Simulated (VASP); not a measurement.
A run of VASP 6.6.1 is set up as follows.

File POSCAR:

```
BaZrO3
1.0
    4.2053518218      0.0000000000      0.0000000000
    0.0000000000      4.2053518218      0.0000000000
    0.0000000000      0.0000000000      4.2053518218
Ba Zr O
1 1 3
Direct
    0.0000000000      0.0000000000      0.0000000000
    0.5000000000      0.5000000000      0.5000000000
    0.0000000000      0.5000000000      0.5000000000
    0.5000000000      0.0000000000      0.5000000000
    0.5000000000      0.5000000000      0.0000000000
```

File INCAR.step1:

```
SYSTEM = BaZrO3
ALGO = Normal
EDIFF = 1E-8
ENCUT = 500
GGA = PE
ISMEAR = 0
LASPH = .TRUE.
LCHARG = .FALSE.
LREAL = .FALSE.
LWAVE = .TRUE.
NELM = 100
PREC = Accurate
SIGMA = 0.01
```

File INCAR.step2:

```
SYSTEM = BaZrO3
ALGO = Exact
EDIFF = 1E-8
ENCUT = 500
GGA = PE
ISMEAR = 0
ISTART = 1
LASPH = .TRUE.
LCHARG = .FALSE.
LOPTICS = .TRUE.
LREAL = .FALSE.
LWAVE = .TRUE.
NBANDS = 214
NELM = 1
PREC = Accurate
SIGMA = 0.01
```

Contents of INCAR.step3:

```
SYSTEM = BaZrO3
ALGO = EVGW0
EDIFF = 1E-8
ENCUT = 500
ENCUTGW = 100.0
GGA = PE
ISMEAR = 0
ISTART = 1
LASPH = .TRUE.
LCHARG = .FALSE.
LREAL = .FALSE.
LWAVE = .FALSE.
NBANDS = 214
NBANDSGW = 28
NELMGW = 1
NOMEGA = 48
PREC = Accurate
PRECFOCK = Fast
SIGMA = 0.01
```

File KPOINTS:

```
k-points
0
G
  2 2 2
  0 0 0
```

Potentials or basis: VASP PAW PBE potentials, release 64 (Ba_sv_GW, Zr_sv_GW, O_GW).

The run is started by

```console
$ cat potpaw_PBE.64/Ba_sv_GW/POTCAR potpaw_PBE.64/Zr_sv_GW/POTCAR potpaw_PBE.64/O_GW/POTCAR > POTCAR
$ cp INCAR.step1 INCAR
$ mpirun -np 1 vasp_std > vasp.out
$ cp INCAR.step2 INCAR
$ mpirun -np 1 vasp_std > vasp.out
$ cp INCAR.step3 INCAR
$ mpirun -np 1 vasp_std > vasp.out
```

**Question.** Estimate the quasiparticle gap.

**Answer.** 4.28 eV.

**Question.** Predict the least direct quasiparticle gap.

**Answer.** 4.56 eV.

**Question.** Predict the band gap on the k mesh, mean-field level.

**Answer.** 3.01 eV, indirect (least direct gap 3.23 eV).

Caveat: the k points lie up to 0.75 Å⁻¹ apart; screening cutoff and mesh are small and nothing is extrapolated, so the quasiparticle values aren't converged; spin-orbit coupling is left out, which moves the levels of the heavy elements. A k mesh can miss the band edges.

The VASP run behind this (5 atoms in its input) needed 3 min on one MPI rank of Intel Xeon 6975P-C (Granite Rapids). The host was shared, so the time is rough.

A closer look at the VASP input:

There is a fault in the input of the VASP run above. The frequency grid, with NOMEGA = 48 and OMEGAMAX left to VASP, is too coarse. By default VASP stretches the grid to reach the deepest valence level, and Zr_sv_GW holds deep semicore states, so few points are left for the transitions near the gap.

So the calculation was run again with these lines in the INCAR, all else as before:

```
NOMEGA = 96
OMEGAMAX = 30
```

A third run, with NOMEGA = 192, tests whether that is enough.

|  | first run | second run | third run |
| --- | --- | --- | --- |
| quasiparticle gap (eV) | 4.28 | 4.18 | 4.19 |
| least direct quasiparticle gap (eV) | 4.56 | 4.46 | 4.47 |

The coarse grid made the gap 0.10 eV wider than the second run's. Refining further moves it by only 0.01 eV, so about 4.19 eV is the value to keep from these settings. The k mesh, the bands and the response cutoff are unchanged, so this says nothing about their convergence.

All runs used VASP 6.6.1, the later ones in a build with local bug fixes that don't change this comparison. The second took 139 s on one core of an Intel Xeon 6975P-C, on a shared host.
